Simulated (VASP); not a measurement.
The system is MgO.

```xyz
4
Lattice="3.2544 0.0000 0.0000 -1.6272 2.8184 0.0000 0.0000 0.0000 5.1476" Properties=species:S:1:pos:R:3 pbc="T T T"
Mg    0.0000    1.8789    0.0111
Mg    1.6272    0.9395    2.5849
O     0.0000    1.8789    2.0716
O     1.6272    0.9395    4.6454
```

This cell differs from its parent crystal: ratio of the length along z to the lengths across it x 1.05, volume and fractional coordinates fixed.

Base run:

* Program: VASP 6.6.1
* Functional: LDA
* Potentials or basis: VASP PAW LDA potentials, release 64 (Mg_sv, O)
* Cutoff: 600 eV
* k mesh: 9 × 9 × 6
* Occupations: gaussian, width 0.05 eV
* Spin: no spin polarisation

Its results: band gap on the k mesh 3.45 eV, direct; pressure -3.0 GPa; largest force 0.436 eV/Å.

**Question.** The run is repeated on the same cell with these changes: potentials or basis from VASP PAW LDA potentials, release 64 (Mg_sv, O) to VASP PAW LDA potentials, release 64 (Mg, O); cutoff from 600 eV to 520 eV; further incar settings from ALGO = Normal; EDIFF = 1e-06; NBANDS = 24 to ALGO = Normal; EDIFF = 1e-07; NBANDS = 16; valence electrons from 32 to 16. What comes out?

**Answer.** Band gap on the k mesh 3.44 eV, direct; pressure -4.3 GPa; largest force 0.449 eV/Å.

Caveats: the cutoff is under 1.25 times the usual one of these potentials, so pressure, stress and relaxed cells hold a basis-set (Pulay) error (some runs).

A k mesh can miss the band edges.

A closer look at the VASP input:

There is a fault in the input of one of the VASP runs behind these results (MgO, LDA, 9×9×6 mesh, Mg_sv). ENCUT = 600 eV leaves little margin over the default cutoff (ENMAX) of the Mg_sv potential. An incomplete basis shows most in the stress, where it acts as a false pressure (Pulay stress), and so also in a relaxed cell. The usual choice for stresses is about 1.3 times the largest ENMAX.

The run was repeated with this line in the INCAR, all else as before:

```
ENCUT = 650
```

|  | first run | second run |
| --- | --- | --- |
| pressure (GPa) | -3.01 | -3.32 |
| gap on the k mesh (eV) | 3.45 | 3.45 |
| largest force on an atom (eV/Å) | 0.436 | 0.437 |

With the change the pressure falls by 0.31 GPa. As far as this setting goes, the second run's values are the better ones. The other settings and the input cell are as before, and weren't tested.

Both runs used VASP 6.6.1, the later one in a build with local bug fixes that don't change this comparison. The second took 22 s on one core of an Intel Xeon 6975P-C, on a shared host.

The runs were launched with `mpirun -np 1 vasp_std > vasp.out`.
